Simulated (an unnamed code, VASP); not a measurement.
# Cross-check of NiO2 between VASP and the unnamed code, part 2 of 2

Aim: how closely do two programs agree when they are given the same cell, functional and k mesh? The cell is taken from a series of runs on this material, whose earlier steps may have relaxed, scaled, displaced or heated it; both programs get it as it stands.

VASP 6.6.1 and the unnamed code.

So far: The starting structure; VASP: G0W0 gap, LDA.

In doubt: one-shot GW on d or f shells is unsure, so the values of those runs are not to be relied on.

### Step 3. The unnamed code: G0W0 gap, LDA

Level of this step: the unnamed code beside VASP: G0W0 on Kohn-Sham DFT, plane waves, LDA (unnamed code).

Unnamed-code runs on norm-conserving files, of PseudoDojo where its log says so.

The same cell, functional (in two slightly different forms) and mesh now go to the unnamed code.

input.yaml reads:

```yaml
crystal:
  lattice:
    - [2.798781865, 0.0, 0.0]
    - [-1.3993909325, 2.4238161948, 0.0]
    - [0.0, 0.0, 4.618273]
  atoms:
    - { symbol: Ni, position: [0.0, 0.0, 0.5] }
    - { symbol: O, position: [0.6666666667, 0.3333333333, 0.706039] }
    - { symbol: O, position: [0.3333333333, 0.6666666667, 0.293961] }
kpoints:
  mp_grid: { grid: [3, 3, 2] }
hamiltonian:
  xc: lda
  pseudopotentials: { kind: nc, accuracy: standard }
scf:
  occupations: { method: fixed }
gw:
  n_empty_bands: 20
  ecut_chi: 114.29
  qp_bands: [v2, c2]
  qp_kpoints: [[0.0, 0.0, 0.5], [0.3333333333333, 0.0, 0.5], [0.0, 0.0, 0.0]]
  screening: { model: godby_needs }
  pair_densities: pseudo
  plasmon_pole_fit_frequency: 36.3366
basis:
  ecutwfc: 1224.51
```

Command:

```
$ dft run input.yaml --threads 1 --pin off --max-ram 1382MiB --backend cpu --events-out ev --progress --plain --runs-dir out
```

The log of the run:

```text
Warning: basis.ecutwfc = 1224.51 eV is below the records' recommended 1333.357926 eV, and the density's cutoff is lower with it unless basis.ecutrho_ratio is high enough to keep the records' density cutoff: compare with a run at a higher cutoff
Engine: dft, aarch64-unknown-linux-gnu
Pseudopotentials: kind: nc
Pseudopotential: Ni, nc, valence charge 18, recommended cutoff 1333.357926 eV (normal), Ni.nc.paw (PseudoDojo's, or run here from an input of PseudoDojo's; its table is named by hamiltonian.pseudopotentials.accuracy)
Pseudopotential: O, nc, valence charge 6, recommended cutoff 1142.878222 eV (normal), O.nc.paw (PseudoDojo's, or run here from an input of PseudoDojo's; its table is named by hamiltonian.pseudopotentials.accuracy)
Functional definition: SPW92
  exchange = slater_x
  correlation = pw_c
Crystal: 3 atoms, lattice volume = 31.329 Å³
Basis set: ecut = 1224.51 eV, 3021 PW (Γ)
Bands: 19, of which v1, the nominal top of the filled ones, is band 15 counted from 1 (14 counted from 0)
Symmetry: 12 space group operations
Space group: P-3m1 (ITA 164), of the structure as read, at distance tolerance 3.2e-5 Å
k-points: 6 of 18
Non-local potential: Ni, projectors of the file, l = 0: 2, l = 1: 2, l = 2: 2
Non-local potential: O, projectors of the file, l = 0: 2, l = 1: 2, l = 2: 1
Initial density: superposition of atomic densities (chi_scale 0.1, normalization cell, long waves kept (reshape's long-wave potential 0.20 eV rms))
Initial wavefunctions: pseudopotential atomic-orbital guess
Functional: x = slater, c = lda
SCF iter   1: F=—  HF=-5463.538960 eV  |F-HF|=—  |Δ(HF+E_count)|=         —  Δρ=3.51e-1  dr2=3.39e1  ethr=3.10e-3  ⟨swp⟩=5.5  Hψ=491  notcnv=0  defer=12
preconditioner: auto → none  [insulator: Δε(μ)=0.371 eV  Ē_g=13.464 eV  n_scr=8 (ndim 8)  ℏωp=31.1 eV  f_vac=0.147  ε∞_Penn≈6.3]
SCF iter   2: F=—  HF=-5483.364531 eV  |F-HF|=—  |Δ(HF+E_count)|=    1.98e1  Δρ=7.09e-1  dr2=1.23e2  ethr=3.10e-3  ⟨swp⟩=4.5  Hψ=385  notcnv=0  defer=11  recentre
SCF iter   3: F=—  HF=-5458.942496 eV  |F-HF|=—  |Δ(HF+E_count)|=    2.44e1  Δρ=1.71e-1  dr2=2.25e0  ethr=3.10e-3  ⟨swp⟩=4.0  Hψ=327  notcnv=0  defer=12
SCF iter   4: F=—  HF=-5460.187380 eV  |F-HF|=—  |Δ(HF+E_count)|=    1.24e0  Δρ=2.47e-1  dr2=1.32e1  ethr=3.10e-3  ⟨swp⟩=3.0  Hψ=285  notcnv=0  defer=12  recentre
SCF iter   5: F=—  HF=-5458.679236 eV  |F-HF|=—  |Δ(HF+E_count)|=    1.51e0  Δρ=6.07e-2  dr2=6.79e-1  ethr=3.10e-3  ⟨swp⟩=2.8  Hψ=234  notcnv=0  defer=12
SCF iter   6: F=—  HF=-5458.603655 eV  |F-HF|=—  |Δ(HF+E_count)|=   7.56e-2  Δρ=1.73e-2  dr2=5.40e-2  ethr=2.26e-3  ⟨swp⟩=1.0  Hψ=162  notcnv=0  defer=10
SCF iter   7: F=—  HF=-5458.597631 eV  |F-HF|=—  |Δ(HF+E_count)|=   6.02e-3  Δρ=6.94e-3  dr2=8.51e-3  ethr=1.80e-4  ⟨swp⟩=2.0  Hψ=126  notcnv=0  defer=12
SCF iter   8: F=—  HF=-5458.596593 eV  |F-HF|=—  |Δ(HF+E_count)|=   1.04e-3  Δρ=1.18e-3  dr2=2.27e-4  ethr=2.84e-5  ⟨swp⟩=2.0  Hψ=125  notcnv=0  defer=12
SCF iter   9: F=—  HF=-5458.596568 eV  |F-HF|=—  |Δ(HF+E_count)|=   2.51e-5  Δρ=6.64e-4  dr2=7.28e-5  ethr=7.57e-7  ⟨swp⟩=2.0  Hψ=186  notcnv=0  defer=11
SCF iter  10: F=—  HF=-5458.596559 eV  |F-HF|=—  |Δ(HF+E_count)|=   8.92e-6  Δρ=7.98e-5  dr2=9.70e-7  ethr=2.43e-7  ⟨swp⟩=1.0  Hψ=114  notcnv=0  defer=7
SCF iter  11: F=-5458.596559 eV  HF=-5458.596559 eV  |F-HF|=3.60e-8  |Δ(HF+E_count)|=   1.20e-7  Δρ=1.51e-5  dr2=3.98e-8  ethr=3.33e-10  ⟨swp⟩=4.8  Hψ=510  notcnv=0
SCF 1 converged in 11 iterations: F = -5458.596559 eV  dr2 = 3.98e-8
NSCF: frozen V_eff on 6 k-points
G₀W₀ screening: q 1/6
[... further progress lines ...]
NSCF: frozen V_eff on 1 k-points
NSCF: frozen V_eff on 1 k-points
[...]
SCF converged after 11 iterations
Free energy (F): -5458.596559 eV
Harris-Foulkes:  -5458.596559 eV  (|F-HF|=3.60e-8)
Internal energy: -5458.596559 eV  (E = F + TS)
E sigma→0 (E₀):  -5458.596559 eV
Fermi energy:    7.048970 eV
--- Per-component energies (eV) ---
  E_band       = -504.933081
  E_kinetic    = 2722.921568
  E_local      = -6261.705063  (includes V_loc(G=0)·N_el)
  E_nonlocal   = -861.392221
  E_hartree    = 2370.312110
  E_xc         = -794.398379
  E_vxc        = -845.395406  (∫ρ·V_xc dr)
  E_ewald      = -2634.334574
  E_smearing   = -0.000000  (= −TS)
  E_closure    = -0.000000  (closes the sum)
  Σ components = -5458.596559   (vs F -5458.596559, Δ=0.00e0)
--- Band table (eV; the first three rows and the last of 6) ---
  k-point 0: bands = [... 11 lower, 5.9558, 5.9558, 6.2348, 6.7324, 9.2154, 9.2154, 14.5497, 17.9469]
  k-point 1: bands = [... 11 lower, 5.0504, 5.9176, 5.9176, 7.0490, 9.2570, 9.2570, 16.6760, 16.7399]
  k-point 2: bands = [... 11 lower, 5.3216, 5.9452, 6.0292, 6.4569, 8.3366, 9.0575, 17.8421, 20.6579]
  k-point 5: bands = [... 11 lower, 4.0157, 5.3887, 6.3344, 6.3344, 8.5991, 8.5991, 20.3281, 21.5782]
--- G₀W₀: ω_p = 36.3366 eV, 18 q-points, 20 empty bands' worth ---
  eigenvalues of the whole cell's RPA ε∞ on this k-mesh (on a slab, of 1 + 4πα/V) = 3.1696, 11.6028, 11.6028; static W/v taken at q = 0 is 0.095554
  GN-PPA: 52558/135385 pairs with Re ω̃² < 0 across q-mesh
  bands read: the sum over 35 bands ends inside a degenerate multiplet in 1 slot, whose members it reads at an even weight; the widest, k=1: bands 35 to 36 (counted from 1) at 1/2 each
    ik  band        ε_KS         Σx   Σc(E_QP)       V_xc       Z   E_QP_lin       E_QP  E_QP is
     0    14      6.2348   -24.2012     4.8033   -19.8831  0.7267     6.7184     6.7199  root
     0    15      6.7324   -36.0989     8.0438   -28.4184  0.7001     7.0943     7.0957  root
     0    16      9.2154   -23.3798    -2.4820   -27.1876  0.7186    10.5484    10.5411  root
     0    17      9.2154   -23.3798    -2.4820   -27.1876  0.7186    10.5484    10.5411  root
     1    14      5.9176   -25.0777     4.9780   -20.4993  0.7348     6.3161     6.3173  root
     1    15      7.0490   -35.1466     7.6241   -27.9083  0.7042     7.4332     7.4348  root
     1    16      9.2570   -23.4038    -2.5088   -27.2417  0.7181    10.5961    10.5861  root
     1    17      9.2570   -23.4038    -2.5088   -27.2417  0.7181    10.5961    10.5861  root
     3    14      6.0592   -35.4412     7.8274   -27.9888  0.7048     6.4329     6.4341  root
     3    15      6.5116   -34.3556     7.3603   -27.4057  0.7044     6.9205     6.9220  root
     3    16      8.1765   -23.1822    -2.4934   -26.9410  0.7177     9.4467     9.4420  root
     3    17      8.9941   -22.7568    -2.8199   -26.9212  0.7187    10.3466    10.3386  root
```

The job ended after 3.3 s (1 thread of Arm Neoverse V2, shared host; peak memory 0.24 GiB).

### Step 4. Comparison

Known differences besides the potentials themselves: the two LDA forms differ slightly; fixed occupations in the unnamed code, narrow Gaussian smearing in VASP; VASP integrates the frequencies in full, the unnamed code fits a plasmon pole; the cutoff is 1224.51 eV in the unnamed code and 440 eV in VASP; VASP's log shows a relativistic correction to its local exchange, the unnamed code's none; the unnamed code's G0W0 levels solve the quasiparticle equation, VASP's are linearised; the unnamed code's log warns that its cutoff lies below the recommended one. Total energies have different zeros and are not compared.

Both answers:

```csv
quantity,unnamed code,VASP,difference
G0W0 gap on the mesh (eV),2.01,2.86,-0.86
Kohn-Sham gap under it (eV),1.13,1.18,-0.06
```

VASP's log warns that its frequency grid doesn't suit quasiparticle energies on this mesh.

### Step 5. Outcome

- difference in G0W0 gap on the mesh (G0W0 gap, LDA): -0.86 eV

What this shows: The difference in G0W0 gap on the mesh is -0.86 eV (G0W0 gap, LDA). What causes the difference of the G0W0 gap, LDA pair stays open here. Such differences can come from data sets, numerical settings and the points named under the comparisons, not from the functional's error against experiment.

### A fault in the set-up: too few frequencies

The input and log of the main run discussed here aren't shown above.

Before these numbers are used, one warning in the log of VASP's G0W0 run needs an answer:

```text
 -----------------------------------------------------------------------------
|                                                                             |
|           W    W    AA    RRRRR   N    N  II  N    N   GGGG   !!!           |
|           W    W   A  A   R    R  NN   N  II  NN   N  G    G  !!!           |
|           W    W  A    A  R    R  N N  N  II  N N  N  G       !!!           |
|           W WW W  AAAAAA  RRRRR   N  N N  II  N  N N  G  GGG   !            |
|           WW  WW  A    A  R   R   N   NN  II  N   NN  G    G                |
|           W    W  A    A  R    R  N    N  II  N    N   GGGG   !!!           |
|                                                                             |
|     Automatic setting of frequency mesh for GW failed. Frequency mesh       |
|     properly not suitable for determining QP energies. Consider             |
|     increasing number of kpoints.                                           |
|                                                                             |
 -----------------------------------------------------------------------------
```

With NOMEGA = 64 and the range left to VASP, the grid reaches 323 eV, and near 10 eV its points lie 1.04 eV apart. Its first step, 1.13 eV, is too large beside a starting gap of 1.18 eV. The warning suggests more k points, but the grid itself can be refined on the same mesh. Unless CSHIFT is set, fewer frequencies also mean a wider broadening of the response, and a wide broadening shifts the quasiparticle levels.

The cure is more frequencies, with the end of the grid's dense part (OMEGAMAX) set by hand. CSHIFT is fixed as well, or the broadening would change with every grid. After a fresh ground state and empty bands, the GW step runs with these changes:

```diff
-NOMEGA = 64
+NOMEGA = 1536
+MAXMEM = 1400
+OMEGAMAX = 30
+CSHIFT = 0.2
```

MAXMEM only caps each rank's memory. Started by `mpirun -np 7 vasp_std`, it gives these band edges in OUTCAR:

```text
 k-point   4 :       0.0000    0.0000    0.5000
  band No.  KS-energies  QP-energies   sigma(KS)   V_xc(KS)     V^pw_x(r,r')   Z            occupation Imag(sigma)
    ...
     15       1.8303       2.2793     -26.4565     -27.1750     -34.4428       0.6248       2.0000       0.1020
    ...
 k-point   5 :       0.3333    0.0000    0.5000
  band No.  KS-energies  QP-energies   sigma(KS)   V_xc(KS)     V^pw_x(r,r')   Z            occupation Imag(sigma)
    ...
     16       3.0153       4.4492     -24.1050     -26.3691     -21.9178       0.6333       0.0000      -0.0525
```

All runs of the test:

| run | NOMEGA | OMEGAMAX (eV) | CSHIFT (eV) | spacing near 10 eV (eV) | grid warning | gap (eV) |
| --- | --- | --- | --- | --- | --- | --- |
| first run | 64 | default | default | 1.04 | yes | 2.865 |
| the same again | 64 | default | default | 1.04 | yes | 2.865 |
| test | 768 | 30 | 0.4 | 0.08 | no | 2.219 |
| test | 768 | 30 | 0.2 | 0.08 | no | 2.183 |
| rerun | 1536 | 30 | 0.2 | 0.04 | no | 2.170 |
| test | 1536 | 30 | 0.1 | 0.04 | no | 2.164 |

Doubling the grid from 768 to 1536 points moves the gap by 13 meV, and the warning is gone. Halving the broadening from 0.4 to 0.2 eV moves it by 36 meV, and halving it again by 6 meV. The rerun is thus converged in the frequency integration to about 0.03 eV. The first run was on 1 × NVIDIA H100 80GB HBM3 (shared with other runs) with 1 MPI rank × 4 threads of AMD EPYC 7R13 (Zen 3), shared host. The new runs used another build of VASP 6.6.1, on 7 MPI ranks of AMD EPYC (Zen 3) in a virtual machine, shared host.

The quasiparticle gap on this mesh is 2.17 eV, not 2.86 eV: the first grid put it 0.69 eV (32 %) too high. The GW correction to the starting gap is +0.98 eV in place of +1.68 eV. Any other number that rests on VASP's first quasiparticle levels is still that of the coarse grid. The reruns keep the bands, response cutoff and k mesh of the first, so they say nothing about convergence in those.

Beside the unnamed code, whose run is unchanged:

| quantity (eV) | unnamed code | VASP, first | VASP, rerun | difference, first | difference, rerun |
| --- | --- | --- | --- | --- | --- |
| G0W0 gap | 2.01 | 2.86 | 2.17 | -0.86 | -0.16 |

The two programs' G0W0 gaps were 0.86 eV apart, and now are 0.16 eV apart. Most of the first difference came from VASP's frequency grid.

[Lines on the potential files, build, host, timing and source positions are cut from VASP's logs without a mark.]

[Logs are printed without paths, hosts, clocks, repeated set-up lines and the standing remarks that a program may print on its own settings, such as how far it seeks lower states.]

[Hosts, paths, dates, database ids (printed as entryN), source tags and the programs' standing remarks are cut or masked in the printed files.]

[VASP runs that did not converge can be left out without a line of their own.]
